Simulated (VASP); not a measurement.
# GaN (Fm-3m) in VASP: G0W0 quasiparticle levels with PBE

Aim: the G0W0 quasiparticle levels of GaN with PBE.

Everything below comes from runs of VASP 6.6.1. Logs are shortened: lines on timing, memory, paths and dates and some standing lists are left out, and cuts for length are marked.

## (1) The cell of the first run

It takes space group Fm-3m (No. 225, cubic). The conventional cell has a = 4.217 Å, b = 4.217 Å, c = 4.217 Å, α = 90.00°, β = 90.00°, γ = 90.00°. Within 2.8 Å of Ga (site symmetry m-3m) lie 6 N at 2.11 Å. N (site symmetry m-3m) has 6 Ga at 2.11 Å within 2.8 Å.

## (2) G0W0 quasiparticle levels, PBE

POSCAR

```
GaN
1.0
    0.0000000000      2.1085153685      2.1085153685
    2.1085153685      0.0000000000      2.1085153685
    2.1085153685      2.1085153685      0.0000000000
Ga N
1 1
Direct
    0.5000000000      0.5000000000      0.5000000000
    0.0000000000      0.0000000000      0.0000000000
```

INCAR.step1

```
SYSTEM = GaN
  PREC = Accurate
  ENCUT = 500
  EDIFF = 1E-8
  ISMEAR = 0
  SIGMA = 0.01
  LREAL = .False.
  LASPH = .True.
  NELM = 100
  ALGO = Normal
  LWAVE = .True.
  LCHARG = .False.
  GGA = PE
```

INCAR.step2

```
SYSTEM = GaN
  PREC = Accurate
  ENCUT = 500
  EDIFF = 1E-8
  ISMEAR = 0
  SIGMA = 0.01
  LREAL = .False.
  LASPH = .True.
  NELM = 1
  ALGO = Exact
  LWAVE = .True.
  LCHARG = .False.
  GGA = PE
  NBANDS = 51
  LOPTICS = .True.
  ISTART = 1
```

INCAR.step3

```
SYSTEM = GaN
  PREC = Accurate
  ENCUT = 500
  EDIFF = 1E-8
  ISMEAR = 0
  SIGMA = 0.01
  LREAL = .False.
  LASPH = .True.
  ALGO = EVGW0
  LWAVE = .False.
  LCHARG = .False.
  GGA = PE
  NELMGW = 1
  NBANDS = 51
  ENCUTGW = 100.0
  NOMEGA = 96
  PRECFOCK = Fast
  ISTART = 1
  NBANDSGW = 17
  OMEGAMAX = 30
```

KPOINTS

```
regular mesh
0
Gamma
  6 6 6
  0 0 0
```

Potentials or basis: VASP PAW PBE potentials, release 64 (Ga_d_GW, N_GW).

Launch:

```bash
cat potpaw_PBE.64/Ga_d_GW/POTCAR potpaw_PBE.64/N_GW/POTCAR > POTCAR
cp INCAR.step1 INCAR
mpirun -np 1 vasp_std > vasp.out
cp INCAR.step2 INCAR
mpirun -np 1 vasp_std > vasp.out
cp INCAR.step3 INCAR
mpirun -np 1 vasp_std > vasp.out
```

OUTCAR:

```text
SYSTEM = GaN
   PREC = Accurate
   ENCUT = 500
   EDIFF = 1E-8
   ISMEAR = 0
   LREAL = .False.
   LASPH = .True.
   GGA = PE
   NELMGW = 1
   ENCUTGW = 100.0
   PRECFOCK = Fast
   ISTART = 1

 ion  position               nearest neighbor table
   1  0.500  0.500  0.500-   2 2.11   2 2.11   2 2.11   2 2.11   2 2.11   2 2.11
   2  0.000  0.000  0.000-   1 2.11   1 2.11   1 2.11   1 2.11   1 2.11   1 2.11

  LATTYP: Found a face centered cubic cell.
 ALAT       =     4.2170307370

  Lattice vectors:

 A1 = (   0.0000000000,   2.1085153685,   2.1085153685)
 A2 = (   2.1085153685,   0.0000000000,   2.1085153685)
 A3 = (   2.1085153685,   2.1085153685,   0.0000000000)

Analysis of symmetry for initial positions (statically):
=====================================================================
 Subroutine PRICEL returns:
 Original cell was already a primitive cell.

 Routine SETGRP: Setting up the symmetry group for a
 face centered cubic supercell.

 Subroutine GETGRP returns: Found 48 space group operations
 (whereof 48 operations were pure point group operations)
 out of a pool of 48 trial point group operations.

The static configuration has the point symmetry O_h .

Analysis of symmetry for dynamics (positions and initial velocities):
=====================================================================
 Subroutine PRICEL returns:
 Original cell was already a primitive cell.

 Routine SETGRP: Setting up the symmetry group for a
 face centered cubic supercell.

 Subroutine GETGRP returns: Found 48 space group operations
 (whereof 48 operations were pure point group operations)
 out of a pool of 48 trial point group operations.

The dynamic configuration has the point symmetry O_h .

 Subroutine INISYM returns: Found 48 space group operations
 (whereof 48 operations are pure point group operations),
 and found     1 'primitive' translations

----------------------------------------------------------------------------------------

                                     Primitive cell

  volume of cell :      18.7482

  direct lattice vectors                    reciprocal lattice vectors
     0.000000000  2.108515368  2.108515368    -0.237133676  0.237133676  0.237133676
     2.108515368  0.000000000  2.108515368     0.237133676 -0.237133676  0.237133676
     2.108515368  2.108515368  0.000000000     0.237133676  0.237133676 -0.237133676

  length of vectors
     2.981891031  2.981891031  2.981891031     0.410727575  0.410727575  0.410727575

  position of ions in fractional coordinates (direct lattice)
     0.500000000  0.500000000  0.500000000
     0.000000000  0.000000000  0.000000000

  ion indices of the primitive-cell ions
   primitive index   ion index
                 1           1
                 2           2

----------------------------------------------------------------------------------------

 KPOINTS: regular mesh

Automatic generation of k-mesh.
 Grid dimensions read from file:
 generate k-points for:    6    6    6

 Generating k-lattice:

  Cartesian coordinates                     Fractional coordinates (reciprocal lattice)
    -0.039522279  0.039522279  0.039522279     0.166666667  0.000000000  0.000000000
     0.039522279 -0.039522279  0.039522279     0.000000000  0.166666667  0.000000000
     0.039522279  0.039522279 -0.039522279     0.000000000  0.000000000  0.166666667

  Length of vectors
     0.068454596  0.068454596  0.068454596

  Shift w.r.t. Gamma in fractional coordinates (k-lattice)
     0.000000000  0.000000000  0.000000000

 Subroutine IBZKPT returns following result:
 ===========================================

 Found     16 irreducible k-points:

 Following reciprocal coordinates:
            Coordinates               Weight
  0.000000  0.000000  0.000000      1.000000
  0.166667  0.000000  0.000000      8.000000
  0.333333  0.000000  0.000000      8.000000
  0.500000  0.000000  0.000000      4.000000
  0.166667  0.166667  0.000000      6.000000
  0.333333  0.166667  0.000000     24.000000
[... 8 lines left out ...]
 -0.333333  0.333333  0.166667     24.000000
 -0.333333  0.500000  0.166667     12.000000
   k-points           NKPTS =     16   k-points in BZ     NKDIM =    216   number of bands    NBANDS=     51
   number of dos      NEDOS =    301   number of ions     NIONS =      2
   total plane-waves  NPLWV =  13824
   dimension x,y,z NGX =    24 NGY =   24 NGZ =   24
   dimension x,y,z NGXF=    48 NGYF=   48 NGZF=   48
   ions per type =               1   1
   NGX,Y,Z   is equivalent  to a cutoff of  13.38, 13.38, 13.38 a.u.
   NGXF,Y,Z  is equivalent  to a cutoff of  26.76, 26.76, 26.76 a.u.
 SYSTEM =  GaN
   PREC   = accura    normal or accurate (medium, high low for compatibility)
   ISTART =      1    job   : 0-new  1-cont  2-samecut
   ICHARG =      0    charge: 1-file 2-atom 10-const
   ISPIN  =      1    spin polarized calculation?
   LNONCOLLINEAR =      F non collinear calculations
   LSORBIT =      F    spin-orbit coupling
   LASPH  =      T    aspherical Exc in radial PAW
   ENCUT  =  500.0 eV  36.75 Ry    6.06 a.u.   5.44  5.44  5.44*2*pi/ulx,y,z
   NELM   =     60;   NELMIN=  2; NELMDL=  0     # of ELM steps
   EDIFF  = 0.1E-07   stopping-criterion for ELM
   LREAL  =      F    real-space projection
   EDIFFG = 0.1E-06   stopping-criterion for IOM
   NSW    =      0    number of steps for IOM
   IBRION =     -1    ionic relax: 0-MD 1-quasi-New 2-CG
   NFREE  =      0    steps in history (QN), initial steepest desc. (CG)
   ISIF   =      0    stress and relaxation
   ISYM   =      3    0-nonsym 1-usesym 2-fastsym
   POTIM  = 0.5000    time-step for ionic-motion
   TEBEG  =    0.0;   TEEND  =   0.0 temperature during run
   PSTRESS=    0.0 pullay stress
   NELECT =      18.0000    total number of electrons
   NUPDOWN=      -1.0000    fix difference up-down
   EMIN   =  10.00;   EMAX   =-10.00  energy-range for DOS
   EFERMI =   0.00;   METHOD = LEGACY
   ISMEAR =     0;   SIGMA  =   0.01  broadening in eV -4-tet -1-fermi 0-gaus
   EFERMI_NEDOS =   21; number of points for ismear=-14 and -15
   IALGO  =     38    algorithm
   IMIX   =      4    mixing-type and parameters
     AMIX     =   0.40;   BMIX     =  1.00
     AMIX_MAG =   1.60;   BMIX_MAG =  1.00
  volume/ion in A,a.u.               =       9.37        63.26
  Fermi-wavevector in a.u.,A,eV,Ry     =   1.615024  3.051952 35.488097  2.608302
  Thomas-Fermi vector in A             =   2.709838
   LORBIT       =      0    0 simple, 1 ext, 2 COOP (PROOUT), +10 PAW based schemes
   GGA     = PE    functional components
   LHFCALC =     T    Hartree Fock is set to
   PRECFOCK=fast      Normal, Fast or Accurate (Low or Medium for compatibility)
   ENCUT4O =  -1.0   cutoff for four orbital integrals eV
   NKREDX  =     1    reduce k-point grid by
   NKREDY  =     1    reduce k-point grid by
   NKREDZ  =     1    reduce k-point grid by
   AEXX    =    1.0000 exact exchange contribution
   HFSCREEN=    0.0000 screening length (either q_TF or 0.3 A-1)
   HFSCREENC=   0.0000 screening length for correlation (either q_TF or 0.3 A-1)
   ENCUTFOCK=  -1.0 apply spherical cutoff to Coloumb kernel
   IVDW    =     0    specifies the selected vdW correction
   LEPSILON=     F    determine dielectric tensor
   LRPA    =     F    only Hartree local field effects (RPA)
   LRPAFORCE           =     F    calculate RPA forces
   ENCUTGW             = 100.0    cutoff for response function in eV
   ENCUTGWSOFT         =  80.0    soft cutoff for Coulomb kernel in GW response function in eV
   ENCUTLF             =  -1.0    cutoff for local field effects
   NELMGW              =     1    number of iterations in solving QP/BSE equation
   NELMHF              =     1    number of iterations in the inner HF iteration
   NKREDLFX            =     1    NKREDLFY  =   1   NKREDLFZ  =   1
 non-spin polarized calculation
 Gauss-broadening in eV      SIGMA  =   0.01
  energy-cutoff  :      500.00
  volume of cell :       18.75
 maximum number of plane-waves:       531
 NGX is ok and might be reduce to    24
  NGX = 14; NGY = 14; NGZ = 14
   NGX = 11   NGY = 11   NGZ = 11
 maximum number of plane-waves:        51
 NGX is ok and might be reduce to    14

 QP shifts <psi_nk| G(iteration)W_0 |psi_nk>: iteration 1
 for sc-GW calculations column KS-energies equals QP-energies in previous step
 and V_xc(KS)=  KS-energies - (<T + V_ion + V_H > + <T+V_H+V_ion>^1  + <V_x>^1)

 k-point   1 :       0.0000    0.0000    0.0000
  band No.  KS-energies  QP-energies   sigma(KS)   V_xc(KS)     V^pw_x(r,r')   Z            occupation Imag(sigma)

      1      -9.5991     -10.3291     -15.6090     -14.5440     -24.4163       0.6855       2.0000       1.3427
      2      -6.3010      -9.5444     -26.0645     -21.6472     -34.9896       0.7342       2.0000       0.1661
      3      -6.3010      -9.5444     -26.0645     -21.6472     -34.9896       0.7342       2.0000       0.1661
      4      -6.3010      -9.5444     -26.0645     -21.6472     -34.9896       0.7342       2.0000       0.1661
      5      -6.2045      -9.5301     -26.3717     -21.8492     -35.4640       0.7354       2.0000       0.2087
      6      -6.2045      -9.5301     -26.3717     -21.8492     -35.4640       0.7354       2.0000       0.2087
[... 9 lines left out ...]
     16      23.6770      24.5430     -11.6141     -12.7475      -4.5181       0.7640       0.0000      -0.5590
     17      23.8723      24.1225      -8.9627      -9.2806      -2.5749       0.7871       0.0000      -0.3113

 k-point   2 :       0.1667    0.0000    0.0000
  band No.  KS-energies  QP-energies   sigma(KS)   V_xc(KS)     V^pw_x(r,r')   Z            occupation Imag(sigma)

      1      -9.0633      -9.7755     -15.7473     -14.7058     -24.4490       0.6838       2.0000       1.2784
      2      -6.3202      -9.5488     -25.9820     -21.5850     -34.8998       0.7343       2.0000       0.1718
      3      -6.2980      -9.5568     -26.1132     -21.6752     -35.1041       0.7343       2.0000       0.1880
      4      -6.2980      -9.5568     -26.1132     -21.6752     -35.1041       0.7343       2.0000       0.1880
      5      -6.2136      -9.5097     -26.2826     -21.8008     -35.3178       0.7354       2.0000       0.1944
      6      -6.2136      -9.5097     -26.2826     -21.8008     -35.3178       0.7354       2.0000       0.1944
[... 9 lines left out ...]
     16      24.2832      24.9063     -11.5914     -12.3750      -5.6396       0.7952       0.0000      -0.3724
     17      29.4140      29.9177     -10.3212     -10.9503      -3.5842       0.8007       0.0000      -0.7195

 k-point   3 :       0.3333    0.0000    0.0000
  band No.  KS-energies  QP-energies   sigma(KS)   V_xc(KS)     V^pw_x(r,r')   Z            occupation Imag(sigma)

      1      -7.6523      -8.4225     -16.5158     -15.4031     -24.9493       0.6922       2.0000       1.0988
      2      -6.4019      -9.6301     -25.9756     -21.5667     -35.0335       0.7322       2.0000       0.2212
      3      -6.4019      -9.6301     -25.9756     -21.5667     -35.0335       0.7322       2.0000       0.2212
      4      -6.3617      -9.4594     -25.4797     -21.2559     -34.3623       0.7334       2.0000       0.2191
      5      -6.1222      -9.4142     -26.3516     -21.8788     -35.3395       0.7360       2.0000       0.1754
      6      -6.1222      -9.4142     -26.3516     -21.8788     -35.3395       0.7360       2.0000       0.1754
[... 9 lines left out ...]
     16      27.2394      27.9248     -11.7135     -12.5762      -5.3066       0.7945       0.0000      -0.5701
     17      33.8409      34.6462     -10.8032     -11.8048      -3.3422       0.8041       0.0000      -1.2632

 k-point   4 :       0.5000    0.0000    0.0000
  band No.  KS-energies  QP-energies   sigma(KS)   V_xc(KS)     V^pw_x(r,r')   Z            occupation Imag(sigma)

      1      -6.5108      -9.5942     -25.1797     -20.9710     -34.0063       0.7326       2.0000       0.2279
      2      -6.4589      -9.6632     -25.8783     -21.4958     -34.9452       0.7311       2.0000       0.2311
      3      -6.4589      -9.6632     -25.8783     -21.4958     -34.9452       0.7311       2.0000       0.2311
      4      -6.4356      -7.1189     -17.1211     -16.1528     -25.4746       0.7057       2.0000       1.0228
      5      -6.0694      -9.3728     -26.4199     -21.9390     -35.4091       0.7372       2.0000       0.1729
      6      -6.0694      -9.3728     -26.4199     -21.9390     -35.4091       0.7372       2.0000       0.1729
[... 205 lines left out ...]
      2      -6.3730      -9.5802     -25.8424     -21.4711     -34.7420       0.7337       2.0000       0.1762
      3      -6.3123      -9.5398     -25.9725     -21.5739     -34.9822       0.7338       2.0000       0.2139
      4      -6.1912      -9.4137     -26.0180     -21.6298     -35.0087       0.7344       2.0000       0.2118
      5      -6.0996      -9.3782     -26.3259     -21.8736     -35.2776       0.7364       2.0000       0.1658
      6      -5.0691      -7.1800     -22.2199     -19.3501     -30.6256       0.7356       2.0000       0.5240
[... 9 lines left out ...]
     16      32.0210      32.7867     -10.9109     -11.8614      -3.8900       0.8056       0.0000      -0.9997
     17      34.6604      35.8126     -11.0395     -12.4430      -4.0709       0.8209       0.0000      -1.1962

 k-point  15 :      -0.3333    0.3333    0.1667
  band No.  KS-energies  QP-energies   sigma(KS)   V_xc(KS)     V^pw_x(r,r')   Z            occupation Imag(sigma)

      1      -7.5730      -9.6663     -22.1219     -19.1482     -31.2048       0.7039       2.0000       0.5871
      2      -6.3695      -9.5668     -25.8060     -21.4476     -34.7658       0.7336       2.0000       0.2084
      3      -6.2792      -9.5247     -26.0659     -21.6456     -35.1000       0.7342       2.0000       0.2134
      4      -6.2714      -9.4869     -25.9373     -21.5609     -34.8438       0.7347       2.0000       0.1792
      5      -6.0506      -9.3450     -26.4068     -21.9396     -35.3718       0.7375       2.0000       0.1659
      6      -4.1452      -5.9139     -21.8260     -19.4267     -30.1198       0.7372       2.0000       0.5587
[... 9 lines left out ...]
     16      33.6579      34.4882     -10.8105     -11.8329      -3.7150       0.8120       0.0000      -1.1355
     17      35.3067      36.4275     -11.5130     -12.8640      -4.6307       0.8296       0.0000      -1.2093

 k-point  16 :      -0.3333    0.5000    0.1667
  band No.  KS-energies  QP-energies   sigma(KS)   V_xc(KS)     V^pw_x(r,r')   Z            occupation Imag(sigma)

      1      -7.8105      -9.9001     -22.1184     -19.1321     -31.2659       0.6997       2.0000       0.5854
      2      -6.3983      -9.5993     -25.7976     -21.4323     -34.6899       0.7333       2.0000       0.1766
      3      -6.2217      -9.5069     -26.2556     -21.7824     -35.3657       0.7344       2.0000       0.2263
      4      -6.1689      -9.4130     -26.1302     -21.7169     -35.0583       0.7351       2.0000       0.1744
      5      -6.0147      -9.3139     -26.4529     -21.9818     -35.4201       0.7379       2.0000       0.1640
      6      -3.4235      -5.1748     -22.3057     -19.9359     -30.5424       0.7390       2.0000       0.5144
[... 9 lines left out ...]
     16      35.0623      36.3224     -12.9688     -14.4644      -5.9437       0.8426       0.0000      -1.4645
     17      36.9951      38.3021     -12.8893     -14.4664      -5.0693       0.8288       0.0000      -1.8124
```

Run time: 4.9 min. Hardware: 1 thread of Intel Xeon Platinum 8259CL at 2.50GHz (Skylake/Cascade Lake), shared host; peak memory 0.3 GiB.

What came out:

| Quantity | Value |
| --- | --- |
| Quasiparticle gap | 1.47 eV |
| Least direct quasiparticle gap | 3.81 eV |
| Band gap of the starting levels on the mesh | 0.62 eV |
| Least direct gap of the starting levels on the mesh | 2.83 eV |

Caveat: the k points lie up to 0.43 Å⁻¹ apart; screening cutoff and mesh are small and nothing is extrapolated, so the quasiparticle values aren't converged.

A closer look at the VASP input:

The output of the VASP run above holds a warning:

```
Automatic setting of frequency mesh for GW failed. Frequency mesh
properly not suitable for determining QP energies. Consider
increasing number of kpoints.
```

The frequency grid, with NOMEGA = 96 and OMEGAMAX = 30, is too coarse for a Kohn–Sham gap of 0.62 eV. The warning speaks of k-points, but it appears when OMEGAMAX/NOMEGA is more than about half the Kohn–Sham gap, and a denser frequency grid ends it on the same k mesh.

So the calculation was run again with this line in the INCAR, all else as before:

```
NOMEGA = 192
```

The warning no longer appears. A third run, with NOMEGA = 288, tests whether that is enough.

|  | first run | second run | third run |
| --- | --- | --- | --- |
| quasiparticle gap (eV) | 1.47 | 1.47 | 1.46 |
| least direct quasiparticle gap (eV) | 3.81 | 3.80 | 3.80 |

Here the coarse grid did little harm: the three values of the gap lie within 0.01 eV, and those of the direct gap within 0.01 eV. That could only be known by checking. The k mesh, the bands and the response cutoff are unchanged, so this says nothing about their convergence.

All runs used VASP 6.6.1, the later ones in a build with local bug fixes that don't change this comparison. The second took 167 s on one core of an Intel Xeon 6975P-C, on a shared host.
